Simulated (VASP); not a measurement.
Set up this calculation in VASP 6.6.1, as the native input.

- Task: G0W0 quasiparticle levels
- Functional: PBE
- Potentials or basis: VASP PAW PBE potentials, release 64 (Ti_sv_GW, O_GW)
- Cutoff: 500 eV
- k mesh: 2 × 2 × 2
- Occupations: gaussian, width 0.01 eV
- Spin: no spin polarisation
- Dipole correction: no
- GW scheme: G0W0
- GW iterations: 1
- Cutoff of the response function: 100
- Frequency points: 48
- Empty bands: 50
- Further INCAR settings: ALGO = EVGW0; EDIFF = 1e-08; NBANDS = 74

The system is TiO2.

```
CELL_PARAMETERS angstrom
4.59400 0.00000 0.00000
0.00000 4.59400 0.00000
0.00000 0.00000 2.95900
ATOMIC_POSITIONS crystal
Ti 0.00000 0.00000 0.00000
Ti 0.50000 0.50000 0.50000
O 0.30480 0.30480 0.00000
O 0.69520 0.69520 0.00000
O 0.80480 0.19520 0.50000
O 0.19520 0.80480 0.50000
```

One way to write it, as run:

POSCAR

```
TiO2
1.0
    4.5940000000      0.0000000000      0.0000000000
    0.0000000000      4.5940000000      0.0000000000
    0.0000000000      0.0000000000      2.9590000000
Ti O
2 4
Direct
    0.0000000000      0.0000000000      0.0000000000
    0.5000000000      0.5000000000      0.5000000000
    0.3048000000      0.3048000000      0.0000000000
    0.6952000000      0.6952000000      0.0000000000
    0.8048000000      0.1952000000      0.5000000000
    0.1952000000      0.8048000000      0.5000000000
```

INCAR.step1

```
SYSTEM = TiO2
  PREC = Accurate
  ENCUT = 500
  EDIFF = 1E-8
  ISMEAR = 0
  SIGMA = 0.01
  LREAL = .FALSE.
  LASPH = .TRUE.
  NELM = 80
  ALGO = Normal
  LWAVE = .TRUE.
  LCHARG = .FALSE.
  GGA = PE
```

INCAR.step2

```
SYSTEM = TiO2
  PREC = Accurate
  ENCUT = 500
  EDIFF = 1E-8
  ISMEAR = 0
  SIGMA = 0.01
  LREAL = .FALSE.
  LASPH = .TRUE.
  NELM = 1
  ALGO = Exact
  LWAVE = .TRUE.
  LCHARG = .FALSE.
  GGA = PE
  NBANDS = 74
  LOPTICS = .TRUE.
  ISTART = 1
```

INCAR.step3

```
SYSTEM = TiO2
  PREC = Accurate
  ENCUT = 500
  EDIFF = 1E-8
  ISMEAR = 0
  SIGMA = 0.01
  LREAL = .FALSE.
  LASPH = .TRUE.
  ALGO = EVGW0
  LWAVE = .FALSE.
  LCHARG = .FALSE.
  GGA = PE
  NELMGW = 1
  NBANDS = 74
  ENCUTGW = 100.0
  NOMEGA = 48
  PRECFOCK = Fast
  ISTART = 1
  NBANDSGW = 32
```

KPOINTS

```
Automatic mesh
0
G
  2 2 2
  0 0 0
```

Potentials or basis: VASP PAW PBE potentials, release 64 (Ti_sv_GW, O_GW).

Run with:

```bash
$ cat potpaw_PBE.64/Ti_sv_GW/POTCAR potpaw_PBE.64/O_GW/POTCAR > POTCAR
$ cp INCAR.step1 INCAR
$ mpirun -np 1 vasp_std > vasp.out
$ cp INCAR.step2 INCAR
$ mpirun -np 1 vasp_std > vasp.out
$ cp INCAR.step3 INCAR
$ mpirun -np 1 vasp_std > vasp.out
```

Results of the run:

- Band gap on the k mesh, mean-field level: 1.69 eV, direct
- Quasiparticle gap: 3.31 eV
- Least direct quasiparticle gap: 3.41 eV

Caveat: the k points lie up to 1.06 Å⁻¹ apart; screening cutoff and mesh are small and nothing is extrapolated, so the quasiparticle values aren't converged.

Run time: 120 s on 1 thread of Intel(R) Xeon(R) Platinum 8488C (Sapphire Rapids) (shared host), peak memory 0.6 GiB.

Checking the settings:

The output of the VASP run above holds a warning:

```
Automatic setting of frequency mesh for GW failed. Frequency mesh
properly not suitable for determining QP energies. Consider
increasing number of kpoints.
```

The frequency grid, with NOMEGA = 48 and OMEGAMAX left to VASP, is too coarse for a Kohn–Sham gap of 1.69 eV. The warning speaks of k-points, but it appears when OMEGAMAX/NOMEGA is more than about half the Kohn–Sham gap, and a denser frequency grid ends it on the same k mesh.

The run was repeated with these lines in the INCAR, and nothing else changed:

```
NOMEGA = 96
OMEGAMAX = 30
```

The warning no longer appears. A third run, with NOMEGA = 192, tests whether that is enough.

|  | first run | second run | third run |
| --- | --- | --- | --- |
| quasiparticle gap (eV) | 3.31 | 3.04 | 3.02 |
| least direct quasiparticle gap (eV) | 3.41 | 3.14 | 3.10 |

The coarse grid made the gap 0.27 eV wider than the second run's. Refining further moves it by only 0.02 eV, so about 3.02 eV is the value to keep from these settings. The k mesh, the bands and the response cutoff are unchanged, so this says nothing about their convergence.

All runs used VASP 6.6.1, the later ones in a build with local bug fixes that don't change this comparison. The second took 84 s on one core of an Intel Xeon 6975P-C, on a shared host.
